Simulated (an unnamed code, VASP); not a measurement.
# Cross-check of Be16Se15N between VASP and the unnamed code

One calculation is typed for both programs; each brings its own data sets. How far apart do they land? The cell is taken from a series of runs on this material, whose earlier steps may have relaxed, scaled, displaced or heated it; both programs get it as it stands.

Calculated with the unnamed code; plane waves, with VASP 6.6.1 beside it; PBE.

### Step 1. The structure

The cell holds 32 atoms: 16 Be, 1 N and 15 Se. Its edges and angles: a = 8.781 Å, b = 8.781 Å, c = 8.781 Å, α = 109.5°, β = 109.5°, γ = 109.5°. It derives from BeSe. Nearest the centre at fractional (0.000, 0.250, 0.000): N17 at 0.00 Å, Be2 at 1.68 Å, Be1 at 1.68 Å, Be5 at 1.68 Å, Be16 at 1.68 Å, Se23 at 3.50 Å, Se30 at 3.50 Å, Se20 at 3.50 Å. The cell carries charge −1.

### Step 2. The unnamed code: G0W0 gap, PBE

The unnamed code runs on its default PAW (the set named soft_2) files.

Quasiparticle shifts depend on high empty states and on the cores, so they are the hardest test of two PAW sets.

File input.yaml:

```yaml
crystal:
  lattice:
    - [-5.07, 5.07, -5.07]
    - [5.07, 5.07, 5.07]
    - [5.07, -5.07, -5.07]
  atoms:
    - { symbol: Be, position: [0.0, 0.0581239887, 0.0] }
    - { symbol: Be, position: [0.1918760113, 0.4418760113, 0.1918760113] }
    - { symbol: Be, position: [0.4973722783, -0.0067925487, 0.4973722783] }
    - { symbol: Be, position: [0.754164827, 0.5067925487, 0.754164827] }
    - { symbol: Be, position: [0.8081239887, 0.25, 0.0] }
    - { symbol: Be, position: [0.0, 0.7526277217, 0.245835173] }
    - { symbol: Be, position: [0.245835173, 0.25, 0.5026277217] }
    - { symbol: Be, position: [0.4973722783, 0.7473722783, 0.7432074513] }
    - { symbol: Be, position: [0.5026277217, 0.495835173, 0.0] }
    - { symbol: Be, position: [0.754164827, 0.004164827, 0.2567925487] }
    - { symbol: Be, position: [0.0, 0.495835173, 0.5026277217] }
    - { symbol: Be, position: [0.2567925487, 0.004164827, 0.754164827] }
    - { symbol: Be, position: [0.245835173, 0.7526277217, 0.0] }
    - { symbol: Be, position: [0.5026277217, 0.25, 0.245835173] }
    - { symbol: Be, position: [0.7432074513, 0.7473722783, 0.4973722783] }
    - { symbol: Be, position: [0.0, 0.25, 0.8081239887] }
    - { symbol: "N", position: [0.0, 0.25, 0.0] }
    - { symbol: Se, position: [0.2442446146, 0.7384619318, 0.2442446146] }
    - { symbol: Se, position: [0.5, 0.25, 0.5] }
    - { symbol: Se, position: [0.7557826828, 0.7615380682, 0.7557826828] }
    - { symbol: Se, position: [0.7557553854, 0.4942173172, 0.0] }
    - { symbol: Se, position: [0.0, 0.0057553854, 0.2442173172] }
    - { symbol: Se, position: [0.2442446146, 0.4942446146, 0.4884619318] }
    - { symbol: Se, position: [0.5115380682, 0.0057826828, 0.7557826828] }
    - { symbol: Se, position: [0.5, 0.75, 0.0] }
    - { symbol: Se, position: [0.7557553854, 0.25, 0.2442173172] }
    - { symbol: Se, position: [0.0, 0.75, 0.5] }
    - { symbol: Se, position: [0.2442173172, 0.25, 0.7557553854] }
    - { symbol: Se, position: [0.2442173172, 0.0057553854, 0.0] }
    - { symbol: Se, position: [0.4884619318, 0.4942446146, 0.2442446146] }
    - { symbol: Se, position: [0.7557826828, 0.0057826828, 0.5115380682] }
    - { symbol: Se, position: [0.0, 0.4942173172, 0.7557553854] }
total_charge: -1
kpoints:
  mp_grid: { grid: [2, 2, 2] }
hamiltonian:
  xc: pbe
scf:
  occupations: { method: fixed }
gw:
  n_empty_bands: 357
  ecut_chi: 65
  qp_bands: [v5, c5]
  qp_kpoints: band_edges
  screening: { model: contour_deformation }
```

Started as:

```sh
> dft run input.yaml --threads 2 --pin off --max-ram 92160MiB --backend cuda --devices 1 --max-vram 13GiB --events-out ev --progress --plain --runs-dir out
```

Numbers of over 12 decimals in the logs are rounded to 6 here.

Log:

```text
GPUs: using 1 of 1 available (devices: 1).
Engine: dft, x86_64-unknown-linux-gnu
Pseudopotentials: kind: paw
Pseudopotential: Be, paw, valence charge 2, recommended cutoff 420 eV (normal), Be.paw
Pseudopotential: N, paw, valence charge 5, recommended cutoff 420 eV (normal), N.paw
[... 18 lines left out ...]
PAW form: soft (Blöchl's): semilocal exchange-correlation on the pseudo side does not see the compensation charge
PAW one-centre angular grid: Be, 110 points (default); XC on 64 Gauss nodes
PAW one-centre angular grid: N, 110 points (default); XC on 64 Gauss nodes
PAW one-centre angular grid: Se, 590 points (default); XC on 64 Gauss nodes
Initial density: superposition of atomic densities (neutral atoms scaled as one to the charged cell's electrons: chi_scale 0, normalization atom), corrected by the library's trained network
Initial wavefunctions: pseudopotential atomic-orbital guess
GPU buffer pool allocated for 216000 grid points (all kernels)
GPU transforms: local potential and band sums: pruned to the plane-wave sphere, on 60×60×60
Functional: x = pbe(κ = 0.804, μ = 0.219515), c = pbe(β = 0.066725)
SCF iter   1: F=—  HF=-83921.648659 eV  |F-HF|=—  |Δ(HF+E_count)|=         —  Δρ=9.35e-3  dr2=5.54e-1  ethr=1.77e-3  ⟨swp⟩=4.7  Hψ=1654  notcnv=0  defer=83
preconditioner: auto → Resta (q_TF=auto, 2.457 Å⁻¹)  ε∞=3.9  [insulator: Δε(μ)=2.307 eV  Ē_g=10.771 eV  n_scr=134 (ndim 8)  ℏωp=18.4 eV  f_vac=0.007  ε∞_Penn≈3.9]
SCF iter   2: F=—  HF=-83921.429353 eV  |F-HF|=—  |Δ(HF+E_count)|=   2.19e-1  Δρ=4.98e-3  dr2=1.12e-1  ethr=1.99e-4  ⟨swp⟩=2.7  Hψ=738  notcnv=0  defer=87
SCF iter   3: F=—  HF=-83921.362248 eV  |F-HF|=—  |Δ(HF+E_count)|=   6.71e-2  Δρ=1.46e-3  dr2=9.02e-3  ethr=4.03e-5  ⟨swp⟩=3.3  Hψ=866  notcnv=0  defer=89
SCF iter   4: F=—  HF=-83921.358034 eV  |F-HF|=—  |Δ(HF+E_count)|=   4.21e-3  Δρ=3.92e-4  dr2=5.91e-4  ethr=3.24e-6  ⟨swp⟩=3.0  Hψ=863  notcnv=0  defer=90
SCF iter   5: F=—  HF=-83921.358008 eV  |F-HF|=—  |Δ(HF+E_count)|=   2.53e-5  Δρ=1.60e-4  dr2=1.48e-4  ethr=2.13e-7  ⟨swp⟩=2.0  Hψ=638  notcnv=0  defer=89
SCF iter   6: F=—  HF=-83921.357981 eV  |F-HF|=—  |Δ(HF+E_count)|=   2.72e-5  Δρ=4.03e-5  dr2=9.19e-6  ethr=5.32e-8  ⟨swp⟩=2.0  Hψ=626  notcnv=0  defer=73
SCF iter   7: F=—  HF=-83921.357988 eV  |F-HF|=—  |Δ(HF+E_count)|=   6.42e-6  Δρ=7.79e-6  dr2=4.26e-7  ethr=3.31e-9  ⟨swp⟩=2.0  Hψ=658  notcnv=0  defer=73
SCF iter   8: F=-83921.357988 eV  HF=-83921.357988 eV  |F-HF|=1.06e-8  |Δ(HF+E_count)|=   3.14e-7  Δρ=1.26e-6  dr2=8.14e-9  ethr=3.60e-11  ⟨swp⟩=13.7  Hψ=2759  notcnv=0
SCF 1 converged in 8 iterations: F = -83921.357988 eV  dr2 = 8.14e-9
  greatest PAW one-centre occupation: 1.000 electrons in one spin orbital (limit 2), on the Se atom at site 25 (counted from 0), in its partial waves of l = 2
device memory: the entry about to start is reckoned to put 5.0 GiB (of the 5.2 GiB reckoned in all, the device holds 0.2 GiB already) on a device that reports 43.6 GiB free (of which the cap on the GPU budget leaves the run 12.8 GiB)
NSCF: frozen V_eff on 3 k-points
the band table was solved once the SCF had ended and its energy, with any forces and stress, was formed, with the checks that follow a solve (1644 applications of the Hamiltonian). They found nothing against the state; the energy, forces and stress were not computed again (output.eigenvalues in the input reference)
device memory: the entry about to start is reckoned to put 4.6 GiB on a device that reports 43.8 GiB free (of which the cap on the GPU budget leaves the run 13.0 GiB)
NSCF: frozen V_eff on 3 k-points
G₀W₀ screening: q 1/3
[... further progress lines ...]
device memory: the entry about to start is reckoned to put 1.7 GiB on a device that reports 35.0 GiB free (of which the cap on the GPU budget leaves the run 13.0 GiB)
NSCF: frozen V_eff on 1 k-points
SCF converged after 8 iterations
Free energy (F): -83921.357988 eV
[...]
E_band       = -5700.829367
  E_kinetic    = 2257.372121
  E_local      = -38013.383443  (includes V_loc(G=0)·N_el)
  E_nonlocal   = -8829.681216
  E_hartree    = 18762.222869
  E_xc         = -1953.473165
  E_vxc        = -1901.020579  (∫ρ·V_xc dr)
  E_paw        = -29740.351031  (= ΣΔE_a)
  E_vpaw       = 3261.444670  (= ΣTr[D̂ρ^β])
  E_aug_tail   = -0.008672  (compensation charges beyond the density's cutoff)
  E_ewald      = -26404.055451
  E_smearing   = -0.000000  (= −TS)
  E_closure    = 0.000000  (closes the sum)
  E_deformation_potential = -13.993743  (in the stress; not in F)
  Σ components = -83921.357988   (vs F -83921.357988, Δ=0.00e0)
--- Band table (eV) ---
  k-point 0: bands = [... 135 lower, 6.2809, 7.1705, 7.1705, 7.1705, 9.5898, 9.5898, 9.8257, 11.1194, ... 28 higher]
  k-point 1: bands = [... 135 lower, 5.9903, 6.0760, 6.8224, 7.0478, 10.7265, 10.9654, 11.0990, 11.2346, ... 28 higher]
  k-point 2: bands = [... 135 lower, 6.1881, 6.1881, 6.3316, 6.3316, 10.8974, 10.8974, 10.9625, 11.0134, ... 28 higher]
--- G₀W₀: contour deformation, 6 samples at zero and on the imaginary axis and 1 off it, 8 q-points, 357 empty bands' worth ---
  eigenvalues of the whole cell's RPA ε∞ on this k-mesh (on a slab, of 1 + 4πα/V) = 5.7864, 5.7864, 5.7864; static W/v taken at q = 0 is 0.172819
  bands read: the sum over 496 bands ends inside a degenerate multiplet in 1 slot, whose members it reads at an even weight; the widest, k=0: bands 496 to 497 (counted from 1) at 1/2 each
  gw.qp_kpoints: band_edges: 3 of 3 stored k-points solved, in 1 pass; an edge of the gap read off the rows below is read off those points alone
    ik  band        ε_KS         Σx   Σc(E_QP)       V_xc       Z   E_QP_lin       E_QP  E_QP is
     0   135      6.2809   -17.4497     2.3497   -14.7144  0.7939     5.8940     5.8953  root
     0   136      6.2809   -17.4497     2.3497   -14.7144  0.7939     5.8940     5.8953  root
     0   137      7.1705   -18.0948     2.1847   -15.6531  0.8008     6.9129     6.9135  root
     0   138      7.1705   -18.0948     2.1847   -15.6531  0.8008     6.9129     6.9135  root
     0   139      7.1705   -18.0948     2.1847   -15.6531  0.8008     6.9129     6.9135  root
     0   140      9.5898    -5.6623    -3.4969    -9.7127  0.8180    10.1457    10.1433  root
     0   141      9.5898    -5.6623    -3.4969    -9.7127  0.8180    10.1457    10.1433  root
     0   142      9.8257    -5.7461    -3.5004    -9.7862  0.8181    10.3677    10.3654  root
     0   143     11.1194    -7.4098    -3.8437   -12.0956  0.8072    11.9682    11.9616  root
     0   144     11.3412    -6.3927    -3.6777   -10.7393  0.8102    12.0140    12.0101  root
     1   135      5.9680   -17.2712     2.3897   -14.4683  0.7923     5.5533     5.5549  root
     1   136      5.9903   -17.1882     2.3531   -14.4361  0.7924     5.5897     5.5912  root
     1   137      6.0760   -17.2919     2.3380   -14.5592  0.7935     5.6798     5.6813  root
     1   138      6.8224   -18.0803     2.3085   -15.4922  0.7971     6.5421     6.5427  root
     1   139      7.0478   -17.9436     2.1703   -15.4958  0.8005     6.7697     6.7703  root
     1   140     10.7265    -5.9381    -3.6887   -10.2751  0.8121    11.3784    11.3747  root
     1   141     10.9654    -6.0447    -3.6594   -10.3411  0.8136    11.6059    11.6024  root
     1   142     11.0990    -6.0364    -3.7744   -10.5154  0.8095    11.8084    11.8037  root
     1   143     11.2346    -6.4132    -3.7231   -10.8606  0.8091    11.9637    11.9589  root
     1   144     11.2509    -6.2765    -3.7351   -10.7140  0.8098    11.9579    11.9533  root
     2   135      6.1881   -17.5329     2.3421   -14.8121  0.7946     5.8081     5.8094  root
     2   136      6.1881   -17.5329     2.3421   -14.8121  0.7946     5.8081     5.8094  root
     2   137      6.1881   -17.5329     2.3421   -14.8121  0.7946     5.8081     5.8094  root
     2   138      6.3316   -17.5847     2.3697   -14.8366  0.7942     5.9519     5.9532  root
     2   139      6.3316   -17.5847     2.3697   -14.8366  0.7942     5.9519     5.9532  root
     2   140     10.8974    -5.9241    -3.7366   -10.3858  0.8092    11.6272    11.6225  root
     2   141     10.8974    -5.9241    -3.7366   -10.3858  0.8092    11.6272    11.6225  root
     2   142     10.9625    -6.2370    -3.6637   -10.6397  0.8113    11.7062    11.7015  root
     2   143     11.0134    -6.2104    -3.7032   -10.6639  0.8086    11.7688    11.7638  root
     2   144     11.0134    -6.2104    -3.7032   -10.6639  0.8086    11.7688    11.7638  root
```

Run time: 18 s. Hardware: 1 × NVIDIA H100 80GB HBM3 (shared by up to 6 runs) with 2 threads of AMD EPYC 7R13 (Zen 3), shared host; peak memory 1.7 GiB.

The column dr2 measures how far the density is from self-consistency, as an energy; F and HF (Harris–Foulkes) agree once it is small.

### Step 3. VASP: G0W0 gap, PBE

The same cell, functional and mesh now go to VASP, with its own data sets.

Lines of VASP's logs that name or quote its potential files are left out.

The run reads the wave functions of an earlier VASP run, which isn't shown here.

File INCAR:

```
SYSTEM = Be16Se15N
PREC = Accurate
ENCUT = 570
ISMEAR = 0
SIGMA = 0.01
LREAL = Auto
GGA = PE
NELECT = 160
NBANDS = 437
ALGO = EVGW0
NELMGW = 1
ENCUTGW = 65
NOMEGA = 64
PRECFOCK = Fast
NBANDSGW = 88
LWAVE = .FALSE.
LCHARG = .FALSE.
```

File POSCAR:

```
Be16Se15N
1.0
   -5.0700000000      5.0700000000     -5.0700000000
    5.0700000000      5.0700000000      5.0700000000
    5.0700000000     -5.0700000000     -5.0700000000
Be N Se
16 1 15
Direct
    0.0000000000      0.0581239887      0.0000000000
    0.1918760113      0.4418760113      0.1918760113
    0.4973722783      0.9932074513      0.4973722783
    0.7541648270      0.5067925487      0.7541648270
    0.8081239887      0.2500000000      0.0000000000
    0.0000000000      0.7526277217      0.2458351730
    0.2458351730      0.2500000000      0.5026277217
    0.4973722783      0.7473722783      0.7432074513
    0.5026277217      0.4958351730      0.0000000000
    0.7541648270      0.0041648270      0.2567925487
    0.0000000000      0.4958351730      0.5026277217
    0.2567925487      0.0041648270      0.7541648270
    0.2458351730      0.7526277217      0.0000000000
    0.5026277217      0.2500000000      0.2458351730
    0.7432074513      0.7473722783      0.4973722783
    0.0000000000      0.2500000000      0.8081239887
    0.0000000000      0.2500000000      0.0000000000
    0.2442446146      0.7384619318      0.2442446146
    0.5000000000      0.2500000000      0.5000000000
    0.7557826828      0.7615380682      0.7557826828
    0.7557553854      0.4942173172      0.0000000000
    0.0000000000      0.0057553854      0.2442173172
    0.2442446146      0.4942446146      0.4884619318
    0.5115380682      0.0057826828      0.7557826828
    0.5000000000      0.7500000000      0.0000000000
    0.7557553854      0.2500000000      0.2442173172
    0.0000000000      0.7500000000      0.5000000000
    0.2442173172      0.2500000000      0.7557553854
    0.2442173172      0.0057553854      0.0000000000
    0.4884619318      0.4942446146      0.2442446146
    0.7557826828      0.0057826828      0.5115380682
    0.0000000000      0.4942173172      0.7557553854
```

File KPOINTS:

```
Automatic mesh
0
Gamma
2 2 2
0 0 0
```

The projector-augmented-wave data sets are Be_sv_GW, N_GW and Se_GW (PBE family, release 64).

Started as:

```sh
> export OMP_NUM_THREADS=3
> mpirun -np 1 vasp_std
```

Log:

```text
[banner, memory and clock lines left out]
running    1 mpi-ranks, on    1 nodes
[...]
Offloading initialized ...    1 GPUs detected
[...]
|                                                                             |
|           W    W    AA    RRRRR   N    N  II  N    N   GGGG   !!!           |
|           W    W   A  A   R    R  NN   N  II  NN   N  G    G  !!!           |
|           W    W  A    A  R    R  N N  N  II  N N  N  G       !!!           |
|           W WW W  AAAAAA  RRRRR   N  N N  II  N  N N  G  GGG   !            |
|           WW  WW  A    A  R   R   N   NN  II  N   NN  G    G                |
|           W    W  A    A  R    R  N    N  II  N    N   GGGG   !!!           |
|                                                                             |
|     The default for ENCUTGWSOFT is different in this version of VASP.       |
|     please manually set ENCUTGWSOFT =65 in the INCAR file.                  |
|                                                                             |

[...]
125.240    0.000  142.111    0.000  164.545    0.000  195.793    0.000
 responsefunction array rank=     627
 LDA part: xc-table for (Slater+PW92), standard interpolation

 allocating  64 responsefunctions rank=   627
 shmem allocating  64 responsefunctions rank=   627
 response function shared by NCSHMEM nodes    1
 Doing            64  frequencies on each core in blocks of            64
NQ=   1    0.0000    0.0000    0.0000,
|.........|.........|.........|.........|.........|.........|.........|.........
 performed        687000 updates of chi_q(r,r)
[... 6 lines left out ...]
|.........|.........|.........|.........|.........|.........|.........|.........
 performed       2292000 updates of chi_q(r,r)
 total number of BLAS operations       6979.92 Gflops
 resolving degeneracies of screened two electron integrals

 calculate QP shifts <psi_nk| G(iteration)W_0 |psi_nk>: iteration 1
 entering main loop
[key lines of the parts left out:]
E-fermi :   4.6202
```

OUTCAR, selected parts (step 3):

```text
 QP shifts <psi_nk| G(iteration)W_0 |psi_nk>: iteration 1
 for sc-GW calculations column KS-energies equals QP-energies in previous step
 and V_xc(KS)=  KS-energies - (<T + V_ion + V_H > + <T+V_H+V_ion>^1  + <V_x>^1)
 k-point   1 :       0.0000    0.0000    0.0000
  band No.  KS-energies  QP-energies   sigma(KS)   V_xc(KS)     V^pw_x(r,r')   Z            occupation Imag(sigma)
    ...
     77       2.5263       2.0979     -12.6929     -12.1546     -14.8824       0.7959       2.0000       0.2844
     78       3.4201       3.1159     -13.1077     -12.7290     -15.1681       0.8033       2.0000       0.2533
     79       3.4201       3.1159     -13.1077     -12.7290     -15.1681       0.8033       2.0000       0.2533
     80       3.4201       3.1159     -13.1077     -12.7290     -15.1681       0.8033       2.0000       0.2533
     81       5.8203       6.4704      -8.0175      -8.8142      -4.7643       0.8160       0.0000      -0.2707
     82       5.8203       6.4704      -8.0175      -8.8142      -4.7643       0.8160       0.0000      -0.2707
     83       6.0591       6.6916      -8.0798      -8.8549      -4.8178       0.8160       0.0000      -0.2728
     84       7.3589       8.2993      -9.1151     -10.2824      -5.6009       0.8056       0.0000      -0.3112
    ...

[... 3 further parts left out ...]
[key lines of the parts left out:]
E-fermi :   4.6202
```

### Step 4. Comparison

Known differences besides the potentials themselves: fixed occupations in the unnamed code, narrow Gaussian smearing in VASP; the cutoff is 420 eV in the unnamed code and 570 eV in VASP (PREC = Accurate, projectors in real space); VASP leaves aspherical gradient terms in its spheres out (LASPH is not set), the unnamed code keeps them; the unnamed code integrates over frequency by contour deformation, VASP on a grid of NOMEGA points; the unnamed code's G0W0 levels solve the quasiparticle equation, VASP's are linearised. Total energies have different zeros and are not compared.

The two programs side by side:

```
                   quantity  unnamed  VASP  difference
  G0W0 gap on the mesh (eV)    3.23  3.35       -0.12
Kohn-Sham gap under it (eV)    2.42  2.40       +0.02
```

The cell carries a charge of -1 e against a uniform background, so its pressure also hangs on how the neutralising background is counted, and in a defect's cell a gap may be the spacing between its levels.

### Step 5. Summary of results

```yaml
difference_in_g0w0_gap_on_the_mesh_g0w0_gap_pbe: -0.12 eV
```

In words: The difference in G0W0 gap on the mesh is -0.12 eV (G0W0 gap, PBE). The data sets hold unlike numbers of valence electrons (278 in the unnamed code and 160 in VASP), so part of the differences may come from the potentials. Such differences can come from data sets, numerical settings and the points named under the comparisons, not from the functional's error against experiment.

### Correction: the frequency grid was too coarse

One setting of VASP's run of step 3 needs a second look, although the log doesn't warn of it: the frequency grid. The input set NOMEGA = 64 and nothing else about the grid, which reaches 196 eV with a spacing of 0.98 eV near 10 eV. A coarse grid also brings a wide broadening, because the default CSHIFT goes as OMEGAMAX/NOMEGA, and that shifts the quasiparticle levels.

The rerun takes more frequencies, sets the end of the grid's dense part (OMEGAMAX), and fixes CSHIFT so that grid and broadening can be tested one at a time. After a fresh ground state and empty bands, the GW step runs with these changes:

```diff
-NOMEGA = 64
+NOMEGA = 384
+MAXMEM = 1400
+OMEGAMAX = 30
+CSHIFT = 0.2
```

MAXMEM only caps each rank's memory. Started by `mpirun -np 23 vasp_std`, it gives these band edges in OUTCAR:

```text
 k-point   1 :       0.0000    0.0000    0.0000
  band No.  KS-energies  QP-energies   sigma(KS)   V_xc(KS)     V^pw_x(r,r')   Z            occupation Imag(sigma)
    ...
     80       3.4201       3.1703     -13.0421     -12.7290     -15.1681       0.7979       2.0000       0.0287
     81       5.8203       6.3645      -8.1459      -8.8142      -4.7643       0.8144       0.0000      -0.0332
```

The series that tests it:

| run | NOMEGA | OMEGAMAX (eV) | CSHIFT (eV) | spacing near 10 eV (eV) | gap (eV) |
| --- | --- | --- | --- | --- | --- |
| first run | 64 | default | default | 0.98 | 3.354 |
| the same again | 64 | default | default | 0.98 | 3.354 |
| test | 192 | 30 | 0.4 | 0.30 | 3.205 |
| test | 192 | 30 | 0.2 | 0.30 | 3.194 |
| rerun | 384 | 30 | 0.2 | 0.15 | 3.194 |

Doubling the grid from 192 to 384 points moves the gap by under 1 meV. Halving the broadening from 0.4 to 0.2 eV moves it by 11 meV. So the frequency integration is now good to about 0.02 eV. The first run was on 1 × NVIDIA H100 80GB HBM3 (shared with other runs) with 1 MPI rank × 3 threads of AMD EPYC 7R13 (Zen 3), shared host. The new runs used another build of VASP 6.6.1, on 23 MPI ranks of AMD EPYC (Zen 3) in a virtual machine, shared host.

The quasiparticle gap on this mesh is 3.19 eV, not 3.35 eV: the first grid put it 0.16 eV (5 %) too high. The GW correction to the starting gap is +0.79 eV in place of +0.95 eV. Anything else that rests on VASP's first quasiparticle levels still carries the first grid's error. The reruns keep the bands, response cutoff and k mesh of the first, so they say nothing about convergence in those.

Beside the unnamed code, whose run is unchanged:

| quantity (eV) | unnamed code | VASP, first | VASP, rerun | difference, first | difference, rerun |
| --- | --- | --- | --- | --- | --- |
| G0W0 gap | 3.23 | 3.35 | 3.19 | -0.12 | +0.04 |

The two programs' G0W0 gaps were 0.12 eV apart, and now are 0.04 eV apart. Most of the first difference came from VASP's frequency grid.

[Lines on the potential files, build, host, timing and source positions are cut from VASP's logs without a mark.]

[Logs are printed without paths, hosts, clocks, repeated set-up lines and the standing remarks that a program may print on its own settings, such as how far it seeks lower states.]

[Hosts, paths, dates, database ids (printed as entryN), source tags and the programs' standing remarks are cut or masked in the printed files.]

[VASP runs that did not converge can be left out without a line of their own.]
